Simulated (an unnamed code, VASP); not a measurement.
## GdO in two plane-wave programs

Wanted: the spread between two codes on one cell, functional and k mesh. The two relaxations start from unlike cells of this crystal (the structure described is the unnamed code's start), so only their ends are compared.

Main program and level: unnamed code; plane waves, with VASP 6.6.1 beside it; PBE.

## Step 1: The structure

The structure is cubic, space group F-43m (No. 216). The conventional cell has a = 5.400 Å, b = 5.400 Å, c = 5.400 Å, α = 90.00°, β = 90.00°, γ = 90.00°. Gd has 4 O at 2.34 Å nearest. O has 4 Gd at 2.34 Å nearest. Farther neighbours and most contacts between anions are not listed.

## Step 2: unnamed code: relaxation of cell and atoms, PBE, pair 1

The unnamed code runs on its NC files.

The relaxed volume is the usual yardstick between codes: in a stiff, nearly cubic crystal its relative difference is about their pressure difference at one cell divided by the bulk modulus.

input.yaml

```yaml
crystal:
  lattice:
    - [0.0, 2.7, 2.7]
    - [2.7, 0.0, 2.7]
    - [2.7, 2.7, 0.0]
  atoms:
    - { symbol: Gd, position: [0.0, 0.0, 0.0] }
    - { symbol: O, position: [0.25, 0.25, 0.25] }
kpoints:
  mp_grid: { grid: [14, 14, 14] }
hamiltonian:
  xc: pbe
  pseudopotentials:
    kind: nc
    paw: { Gd: "pseudopotentials/pbe/nc/lanthanide_3plus/Gd.nc.paw" }
scf:
  occupations: { method: gaussian, width: 0.1 }
output:
  forces: true
  stress: true
  eigenvalues: true
relax:
  adjacent_minimum: "off"
  f_tol: 0.005
  max_steps: 80
  cell: { stress_tol: 0.05 }
```

On the command line:

```
$ dft run input.yaml --threads 8 --pin off --max-ram 14336MiB --backend cpu --events-out ev --progress --plain --runs-dir out
```

Some long numbers in the logs are rounded to 6 decimals here.

Log:

```text
Engine: dft, x86_64-unknown-linux-gnu
Pseudopotentials: kind: nc
Pseudopotential: Gd, nc, valence charge 11, recommended cutoff 707.496042 eV (normal), <dir>
Pseudopotential: O, nc, valence charge 6, recommended cutoff 1240 eV (normal), O.nc.paw
Functional definition: PBE
  parameter kappa = 0.804
  parameter beta = 0.066725
  exchange = pbe_x(kappa = kappa, mu = beta*pi^2/3)
  correlation = pbe_c(beta = beta)
Crystal: 2 atoms, lattice volume = 39.366 Å³
Basis set: ecut = 1240 eV, 3839 PW (Γ), exchange–correlation on 90×90×90 points (8 copies of the dense FFT grid, shifted against one another)
Bands: 13, of which v1, the nominal top of the filled ones, is band 9 counted from 1 (8 counted from 0)
Symmetry: 24 space group operations
Space group: F-43m (ITA 216), of the structure as read, at distance tolerance 3.4e-5 Å
k-points: 104 of 2744 (time reversal used)
Non-local potential: Gd, projectors of the file, l = 0: 2, l = 1: 2, l = 2: 2, l = 3: 1
Non-local potential: O, projectors of the file, l = 0: 2, l = 1: 2, l = 2: 1
Initial density: superposition of atomic densities (chi_scale 0.1, normalization cell, long waves kept (reshape's long-wave potential 0.00 eV rms))
Initial wavefunctions: pseudopotential atomic-orbital guess
Functional: x = pbe(κ = 0.804, μ = 0.219515), c = pbe(β = 0.066725)
SCF iter   1: F=—  HF=-1599.445041 eV  |F-HF|=—  |Δ(HF+E_count)|=         —  Δρ=6.88e-2  dr2=1.55e0  ethr=3.10e-3  ⟨swp⟩=6.8  Hψ=10295  notcnv=0
preconditioner: auto → Kerker (q_TF=auto, 2.372 Å⁻¹)  [metal: Δε(μ)=0.022 eV  Ē_g=7.136 eV  σ=0.100 eV  W_gap=0.12  n_scr=14 (ndim 8)  ℏωp=15.7 eV  f_vac=0.000  D(μ)=1.54/eV (n_scr^D=14)]
SCF iter   2: F=—  HF=-1599.159672 eV  |F-HF|=—  |Δ(HF+E_count)|=   2.85e-1  Δρ=2.38e-2  dr2=2.84e-1  ethr=3.10e-3  ⟨swp⟩=2.9  Hψ=3381  notcnv=0  defer=13
SCF iter   3: F=—  HF=-1599.110601 eV  |F-HF|=—  |Δ(HF+E_count)|=   4.91e-2  Δρ=1.35e-2  dr2=1.09e-1  ethr=1.67e-3  ⟨swp⟩=2.5  Hψ=2175  notcnv=0  defer=13
SCF iter   4: F=—  HF=-1599.087974 eV  |F-HF|=—  |Δ(HF+E_count)|=   2.26e-2  Δρ=4.59e-3  dr2=1.55e-2  ethr=6.44e-4  ⟨swp⟩=3.5  Hψ=2742  notcnv=0  defer=13
SCF iter   5: F=—  HF=-1599.086561 eV  |F-HF|=—  |Δ(HF+E_count)|=   1.41e-3  Δρ=1.00e-3  dr2=7.43e-4  ethr=9.14e-5  ⟨swp⟩=2.7  Hψ=2342  notcnv=0  defer=13
SCF iter   6: F=—  HF=-1599.086792 eV  |F-HF|=—  |Δ(HF+E_count)|=   2.31e-4  Δρ=1.65e-4  dr2=1.40e-5  ethr=4.37e-6  ⟨swp⟩=2.6  Hψ=2248  notcnv=0  defer=13
SCF iter   7: F=—  HF=-1599.086846 eV  |F-HF|=—  |Δ(HF+E_count)|=   5.42e-5  Δρ=2.91e-5  dr2=4.33e-7  ethr=8.22e-8  ⟨swp⟩=2.3  Hψ=2069  notcnv=0  defer=13
SCF iter   8: F=-1599.086846 eV  HF=-1599.086846 eV  |F-HF|=1.59e-8  |Δ(HF+E_count)|=   1.19e-7  Δρ=7.08e-6  dr2=2.02e-8  ethr=5.88e-10  ⟨swp⟩=8.5  Hψ=8045  notcnv=0
SCF 1 converged in 8 iterations: F = -1599.086846 eV  dr2 = 2.02e-8
relax step   1: F+E_penalty+E_count = -1599.08684585 eV  Δ(F+E_penalty+E_count) = +0.000e0 eV  max|allowed force component| = 2.961e-16 eV/Å  Δτ_max = 0.0000 Å  P = -2.992 GPa  Ω = 39.366 Å³  (8 SCF iters, dr2 threshold 1.00e-7 eV, accepted)
[...]
relax step   2: F+E_penalty+E_count = -1599.09511696 eV  Δ(F+E_penalty+E_count) = -8.271e-3 eV  max|allowed force component| = 2.961e-16 eV/Å  Δτ_max = 0.0000 Å  P = +1.825 GPa  Ω = 37.500 Å³  energy of the carried Pulay correction = +3.137e-4 eV  (7 SCF iters, dr2 threshold 2.00e-7 eV, accepted)
[...]
relax step   3: F+E_penalty+E_count = -1599.09865573 eV  Δ(F+E_penalty+E_count) = -3.539e-3 eV  max|allowed force component| = 1.527e-16 eV/Å  Δτ_max = 0.0000 Å  P = -0.086 GPa  Ω = 38.186 Å³  energy of the carried Pulay correction = +1.967e-4 eV  (5 SCF iters, dr2 threshold 2.00e-7 eV, accepted)
[...]
relax step   4: F+E_penalty+E_count = -1599.09866974 eV  Δ(F+E_penalty+E_count) = -1.401e-5 eV  max|allowed force component| = 3.099e-16 eV/Å  Δτ_max = 0.0000 Å  P = -0.002 GPa  Ω = 38.154 Å³  energy of the carried Pulay correction = +2.020e-4 eV  (4 SCF iters, dr2 threshold 1.85e-8 eV, accepted)
[...]
relax step   5: F+E_penalty+E_count = -1599.09853776 eV  Δ(F+E_penalty+E_count) = +1.320e-4 eV  max|allowed force component| = 3.007e-16 eV/Å  Δτ_max = 0.0000 Å  P = -0.021 GPa  Ω = 38.154 Å³  stress off target by 2.11e-2 GPa  SCF on the basis re-selected at this cell (its energy is not comparable with the rows above)  (6 SCF iters)
basis re-selected at this cell: Δ(F+E_penalty+E_count) = +1.320e-4 eV, ΔP = -0.019 GPa vs the last step (what re-selecting the basis moved, of the pressure what is left beyond the Pulay correction that the steps carried, after the strain that the cell walked since its last selection, with what the two solves' SCF thresholds leave and, on support functions, any second-order correction that the steps lacked; it is no m [...]
SCF converged after 6 iterations
Free energy (F): -1599.098538 eV
Harris-Foulkes:  -1599.098538 eV  (|F-HF|=4.55e-13)
Internal energy: -1599.090271 eV  (E = F + TS)
E sigma→0 (E₀):  -1599.094405 eV
Entropy (-TS):   -0.008266 eV (-4.133 meV/atom)
Fermi energy:    11.290556 eV
--- Per-component energies (eV) ---
  E_band       = -105.084226
  E_kinetic    = 589.180610
  E_local      = -924.465171  (includes V_loc(G=0)·N_el)
  E_nonlocal   = -38.607053
  E_hartree    = 296.748877
  E_xc         = -409.537461
  E_vxc        = -324.690362  (∫ρ·V_xc dr)
  E_ewald      = -1112.410073
  E_smearing   = -0.008266  (= −TS)
  E_closure    = 0.000000  (closes the sum)
  Σ components = -1599.098538   (vs F -1599.098538, Δ=0.00e0)
--- Forces (eV/Å), atoms counted from 1 ---
  atom   1  Gd    -0.00000000    -0.00000000    -0.00000000
  atom   2  O      0.00000000     0.00000000     0.00000000
  max |Σ_I F_I| component: 8.33e-17 eV/Å
--- Stress (GPa, compression-positive) ---
       -0.021145       0.000000      -0.000000
       -0.000000      -0.021145       0.000000
       -0.000000       0.000000      -0.021145
  P = ⅓ Tr σ = -0.0211 GPa (-0.211 kbar)
--- Band table (eV; the first three rows and the last of 104) ---
  k-point 0: bands = [... 5 lower, 5.3340, 5.3340, 5.3340, 9.3088, 14.1296, 14.1296, 16.1136, 16.1136]
  k-point 1: bands = [... 5 lower, 5.2961, 5.3587, 5.3587, 9.5101, 14.0212, 14.0212, 15.9925, 16.2468]
  k-point 2: bands = [... 5 lower, 5.2329, 5.4265, 5.4265, 10.0358, 13.8094, 13.8094, 15.6908, 16.5145]
  k-point 103: bands = [... 5 lower, 5.4834, 5.8838, 6.5116, 10.8811, 12.1527, 14.9076, 16.0248, 17.3361]
--- Relaxed structure (4 steps of the walk, 4 accepted, 1 SCFs on fresh bases) ---
  F+E_penalty+E_count = -1599.09853776 eV   max|allowed force component| = 3.007e-16 eV/Å   (the final SCF, on the basis selected at the relaxed cell)
  cell:  # Å, volume = 38.1544 Å³
    - [0, 2.672010, 2.672010]
    - [2.672010, 0, 2.672010]
    - [2.672010, 2.672010, 0]
  atoms:
    - { symbol: Gd, position: [0, 0, 0] }
    - { symbol: O, position: [0.25, 0.25, 0.25] }
```

It took 15 s on 8 threads of Intel Xeon Platinum 8375C at 2.90GHz (Ice Lake), shared host; peak memory 0.65 GiB.

## Step 3: VASP: relaxation of cell and atoms, PBE, pair 1

Its own start cell and the same functional, mesh and smearing now go to VASP, with its own data sets.

Lines of VASP's logs that name or quote its potential files are left out.

INCAR

```
SYSTEM = GdO
PREC = Accurate
ENCUT = 600
EDIFF = 1E-07
NELM = 200
ISMEAR = 0
SIGMA = 0.1
LREAL = .FALSE.
ALGO = Normal
GGA = PE
NBANDS = 18
LASPH = .TRUE.
LORBIT = 11
LWAVE = .FALSE.
LCHARG = .FALSE.
ISIF = 3
IBRION = 2
NSW = 80
EDIFFG = -0.005
GGA_COMPAT = .FALSE.
NELMIN = 4
LMAXMIX = 6
KPAR = 2
```

POSCAR

```
GdO
1.0
    0.0000000000      2.6446872660      2.6446872660
    2.6446872660      0.0000000000      2.6446872660
    2.6446872660      2.6446872660      0.0000000000
Gd O
1 1
Direct
    0.0000000000      0.0000000000      0.0000000000
    0.2500000000      0.2500000000      0.2500000000
```

KPOINTS

```
Automatic mesh
0
Gamma
14 14 14
0 0 0
```

The projector-augmented-wave data sets are Gd and O (PBE family, release 64).

On the command line:

```
$ mpirun -np 2 vasp_std
```

Log:

```text
[banner, memory and clock lines left out]
running    2 mpi-ranks, on    1 nodes
 distrk:  each k-point on    1 cores,    2 groups
 distr:  one band on    1 cores,    1 groups

 POSCAR found type information on POSCAR GdO
 POSCAR found :  2 types and       2 ions
 LDA part: xc-table for (Slater+PW92), standard interpolation
 POSCAR, INCAR and KPOINTS ok, starting setup
 FFT: planning ... GRIDC
 FFT: planning ... GRID_SOFT
 FFT: planning ... GRID
 WAVECAR not read
 entering main loop
       N       E                     dE             d eps       ncg     rms          rms(c)
DAV:   1     0.164079484805E+03    0.16408E+03   -0.10155E+04  4720   0.777E+03
DAV:   2     0.122871156949E+02   -0.15179E+03   -0.14175E+03  5004   0.421E+02
DAV:   3    -0.149028028064E+02   -0.27190E+02   -0.26114E+02  5522   0.182E+02
DAV:   4    -0.172603086116E+02   -0.23575E+01   -0.22518E+01  7084   0.437E+01
DAV:   5    -0.174177421941E+02   -0.15743E+00   -0.15569E+00  7064   0.115E+01    0.294E+01
DAV:   6    -0.192294726167E+02   -0.18117E+01   -0.56101E+01  5424   0.178E+02    0.905E+01
DAV:   7    -0.149646339181E+02    0.42648E+01   -0.64842E+01  5250   0.206E+02    0.219E+01
DAV:   8    -0.151365976660E+02   -0.17196E+00   -0.45409E+00  6584   0.345E+01    0.144E+01
DAV:   9    -0.151502239404E+02   -0.13626E-01   -0.62775E+00  5088   0.503E+01    0.592E+00
DAV:  10    -0.149863815612E+02    0.16384E+00   -0.92449E-01  5232   0.210E+01    0.507E+00
DAV:  11    -0.150038714606E+02   -0.17490E-01   -0.15030E-01  7096   0.637E+00    0.377E+00
DAV:  12    -0.149952232813E+02    0.86482E-02   -0.55737E-02  7206   0.463E+00    0.253E+00
DAV:  13    -0.149950582671E+02    0.16501E-03   -0.15355E-02  7112   0.243E+00    0.193E+00
DAV:  14    -0.149963559217E+02   -0.12977E-02   -0.31641E-02  6570   0.231E+00    0.456E-01
[...]
DAV:  18    -0.149978471613E+02    0.24777E-04   -0.13417E-04  7176   0.171E-01    0.190E-01
DAV:  19    -0.149978444369E+02    0.27244E-05   -0.11879E-05  7240   0.366E-02    0.191E-01
DAV:  20    -0.149978434795E+02    0.95741E-06   -0.95420E-07  5264   0.658E-03    0.197E-01
DAV:  21    -0.149978452081E+02   -0.17285E-05   -0.52080E-07  3640   0.106E-02    0.194E-01
DAV:  22    -0.149978314243E+02    0.13784E-04   -0.56449E-05  6198   0.122E-01    0.131E-01
DAV:  23    -0.149978308982E+02    0.52604E-06   -0.13701E-05  5058   0.421E-02    0.970E-02
DAV:  24    -0.149978314581E+02   -0.55985E-06   -0.21584E-06  6754   0.130E-02    0.955E-02
DAV:  25    -0.149978314835E+02   -0.25456E-07   -0.29555E-08  2384   0.212E-03
   1 F= -.14997831E+02 E0= -.14910129E+02  d E =-.149978E+02
 curvature:   0.00 expect dE= 0.000E+00 dE for cont linesearch  0.000E+00
 trial: gam= 0.00000 g(F)=  0.746E-46 g(S)=  0.458E-04 ort = 0.000E+00 (trialstep = 0.100E+01)
 search vector abs. value=  0.458E-04
 bond charge predicted
       N       E                     dE             d eps       ncg     rms          rms(c)
DAV:   1    -0.150025868221E+02   -0.47554E-02   -0.39313E-02  5094   0.347E+00    0.889E-01
DAV:   2    -0.150349688161E+02   -0.32382E-01   -0.47895E-01  4070   0.144E+01    0.251E+00
DAV:   3    -0.149976803944E+02    0.37288E-01   -0.35459E-01  4030   0.124E+01    0.363E-01
DAV:   4    -0.149979785290E+02   -0.29813E-03   -0.18751E-03  5790   0.506E-01    0.202E-01
DAV:   5    -0.149978783184E+02    0.10021E-03   -0.22838E-04  6316   0.346E-01    0.142E-01
DAV:   6    -0.149978279689E+02    0.50349E-04   -0.18033E-04  6514   0.274E-01    0.888E-02
DAV:   7    -0.149978245326E+02    0.34363E-05   -0.46552E-05  7390   0.108E-01    0.479E-02
DAV:   8    -0.149978244514E+02    0.81187E-07   -0.58938E-06  6962   0.214E-02    0.212E-02
DAV:   9    -0.149978245433E+02   -0.91955E-07   -0.42520E-07  3184   0.125E-02
   2 F= -.14997825E+02 E0= -.14909963E+02  d E =0.694016E-05
 trial-energy change:    0.000007  1 .order   -0.000024   -0.000046   -0.000003
 step:   1.0672(harm=  1.0672)  dis= 0.00000  next Energy=   -14.997856 (dE=-0.245E-04)
 reached required accuracy - stopping structural energy minimisation
```

Parts of OUTCAR (step 3):

```text
ion  position               nearest neighbor table
   1  0.000  0.000  0.000-   2 2.29   2 2.29   2 2.29   2 2.29
   2  0.250  0.250  0.250-   1 2.29   1 2.29   1 2.29   1 2.29

  LATTYP: Found a face centered cubic cell.
 ALAT       =     5.2893745320

 Subroutine GETGRP returns: Found 24 space group operations
 (whereof 24 operations were pure point group operations)

The static configuration has the point symmetry T_d .

 Found    104 irreducible k-points:

   k-points           NKPTS =    104   k-points in BZ     NKDIM =    104   number of bands    NBANDS=     18

   dimension x,y,z NGX =    30 NGY =   30 NGZ =   30
   dimension x,y,z NGXF=    60 NGYF=   60 NGZF=   60

   ENCUT  =  600.0 eV  44.10 Ry    6.64 a.u.   7.47  7.47  7.47*2*pi/ulx,y,z

   NELECT =      24.0000    total number of electrons

 k-points in reciprocal lattice and weights: Automatic mesh
   0.00000000  0.00000000  0.00000000       0.000
   0.07142857  0.00000000  0.00000000       0.003
   0.14285714  0.00000000  0.00000000       0.003
   0.21428571  0.00000000  0.00000000       0.003
   0.28571429  0.00000000  0.00000000       0.003
   0.35714286  0.00000000  0.00000000       0.003
   0.42857143  0.00000000  0.00000000       0.003
   0.50000000  0.00000000  0.00000000       0.001
   0.07142857  0.07142857  0.00000000       0.002
[...]
-0.28571429  0.42857143  0.21428571       0.009
  -0.28571429  0.50000000  0.21428571       0.004

 average (electrostatic) potential at core
       1 -40.0475       2 -72.6506

 E-fermi :   3.8243

 k-point     1 :       0.0000    0.0000    0.0000
  band No.  band energies     occupation
    ...
      8      -1.5477      2.00000
      9       2.2018      2.00000
     10       3.7552      1.67110
     11       3.7552      1.67099
     12       3.7552      1.67099
     13       3.9474      0.08159
     14       3.9474      0.08156
     15       3.9474      0.08155
     16       4.3077      0.00000
     17       8.1157      0.00000
    ...

 k-point     2 :       0.0714    0.0000    0.0000
  band No.  band energies     occupation
    ...
      8      -1.5231      2.00000
      9       2.3435      2.00000
     10       3.7494      1.70994
     11       3.7569      1.65924
     12       3.7569      1.65917
     13       3.9472      0.08216
     14       3.9472      0.08214
     15       3.9477      0.08080
     16       4.3667      0.00000
     17       7.9959      0.00000
    ...

 k-point     3 :       0.1429    0.0000    0.0000
  band No.  band energies     occupation
    ...
      8      -1.4555      2.00000
      9       2.6729      2.00000
     10       3.7330      1.80320
     11       3.7616      1.62414
     12       3.7616      1.62407
     13       3.9446      0.08884
     14       3.9446      0.08882
     15       3.9486      0.07872
     16       4.5661      0.00000
     17       7.7639      0.00000
    ...

  Total        0.0015842      0.0015842      0.0015842      0.0000000      0.0000000     -0.0000000
  in kB        0.0684836      0.0684836      0.0684836      0.0000000      0.0000000     -0.0000000
  external PRESSURE =       0.0684836 kB  Pullay stress =       0.0000000 kB

  energy-cutoff  :      600.00
  volume of cell :       37.06
      direct lattice vectors                 reciprocal lattice vectors
     0.000000000  2.646292798  2.646292798    -0.188943567  0.188943567  0.188943567
     2.646292798  0.000000000  2.646292798     0.188943567 -0.188943567  0.188943567
     2.646292798  2.646292798  0.000000000     0.188943567  0.188943567 -0.188943567

 POSITION                                       TOTAL-FORCE (eV/Angst)
 -----------------------------------------------------------------------------------
      5.29259      5.29259      5.29259        -0.000000      0.000000     -0.000000
      1.32315      1.32315      1.32315         0.000000     -0.000000      0.000000
 -----------------------------------------------------------------------------------
    total drift:                                0.000000      0.000000      0.000000

  FREE ENERGIE OF THE ION-ELECTRON SYSTEM (eV)
  ---------------------------------------------------
  free  energy   TOTEN  =       -14.9978245433 eV

  energy  without entropy=      -14.8221014244  energy(sigma->0) =      -14.90996298

 reached required accuracy - stopping structural energy minimisation

 total charge
# of ion       s       p       d       f       tot
--------------------------------------------------
    1        2.023   5.586   0.386   7.410  15.405
    2        1.564   3.445   0.000   0.000   5.010
--------------------------------------------------
tot          3.587   9.031   0.386   7.410  20.414

[... 3 further parts left out ...]
```

CONTCAR:

```
GdO
   1.00000000000000
     0.0000000000000000    2.6462927980457676    2.6462927980457676
     2.6462927980457676    0.0000000000000000    2.6462927980457676
     2.6462927980457676    2.6462927980457676    0.0000000000000000
  Gd              O
     1     1
Direct
     1.0000000000000000    1.0000000000000000    1.0000000000000000
     0.2500000000000000    0.2500000000000000    0.2500000000000000
```

This run has no spin polarisation, so a moment on Gd, if there is one, isn't seen. Without U or exact exchange, f electrons of an open shell come out too delocalised. Oxides and halides of Gd are often magnetic insulators, and a metal at this level, without U or exact exchange, may be an artefact.

## Step 4: Differences

Known differences besides the potentials themselves: the data sets hold 17 valence electrons in the unnamed code (on its NC files) and 24 in VASP; the cutoff is 1240 eV in the unnamed code and 600 eV in VASP; the unnamed code adds a Pulay correction to the stress that steers its cell, VASP none. Total energies have different zeros and are not compared.

The two programs side by side:

| quantity | unnamed code | VASP | difference |
| --- | --- | --- | --- |
| volume (Å³) | 38.15 | 37.06 | +2.94 % |
| edge a after relaxation, in the typed setting (Å) | 3.779 | 3.742 | +0.97 % |

VASP's last cycles still show a density residual of 2e-03, so its state may not be settled.

## Going back: unlike treatment of the 4f shell

The data set Gd of VASP's cell relaxation in step 3 treats the 4f electrons as valence electrons, while the unnamed code's file freezes them in the core, as in the trivalent ion. Those are two models of the element, so the comparison doesn't test the programs.

The rerun takes the data set Gd_3, which freezes the 4f shell too.

Started by `mpirun -np 2 vasp_std`, it ends with:

```text
DAV:   8    -0.148334020263E+02    0.43104E-06   -0.53298E-07  4248   0.692E-03    0.588E-03
DAV:   9    -0.148334017306E+02    0.29576E-06   -0.21793E-07  3410   0.336E-03    0.129E-03
DAV:  10    -0.148334017565E+02   -0.25910E-07   -0.19568E-08  1876   0.104E-03
   3 F= -.14833402E+02 E0= -.14829213E+02  d E =-.174582E-01
 curvature:  -0.28 expect dE=-0.287E-06 dE for cont linesearch -0.287E-06
 trial: gam= 0.00000 g(F)=  0.960E-50 g(S)=  0.103E-05 ort =-0.260E-03 (trialstep = 0.908E+00)
 search vector abs. value=  0.103E-05
 reached required accuracy - stopping structural energy minimisation
```

The runs of the test:

| run | data sets | volume (Å³/atom) | lattice constant a (Å) |
| --- | --- | --- | --- |
| first run | Gd, O | 18.532 | 5.293 |
| the same again | Gd, O | 18.532 | 5.293 |
| rerun | Gd_3, O | 19.199 | 5.355 |

The first run was on 2 MPI ranks of Intel Xeon Platinum 8259CL at 2.50GHz (Skylake/Cascade Lake), shared host. The new runs used another build of VASP 6.6.1, on 2 MPI ranks of AMD EPYC (Zen 3) in a virtual machine, shared host.

The volume goes from 18.532 to 19.199 Å³/atom (+3.6 %) and the lattice constant a goes from 5.293 to 5.355 Å (+1.2 %). The rerun's values are the ones to compare with the unnamed code's.

Beside the unnamed code, whose run is unchanged (differences are the unnamed code less VASP):

| quantity | unnamed code | VASP, first | VASP, rerun | difference, first | difference, rerun |
| --- | --- | --- | --- | --- | --- |
| volume (Å³/atom) | 19.077 | 18.532 | 19.199 | +0.546 | -0.121 |

The rerun lies closer to the unnamed code, so VASP's set-up was at least part of the first difference there.

(Part 1 of 2 ends here.)

[Lines on the potential files, build, host, timing and source positions are cut from VASP's logs without a mark.]

[Logs are printed without paths, hosts, clocks, repeated set-up lines and the standing remarks that a program may print on its own settings, such as how far it seeks lower states.]

[Hosts, paths, dates, database ids (printed as entryN), source tags and the programs' standing remarks are cut or masked in the printed files.]

[VASP runs that did not converge can be left out without a line of their own.]
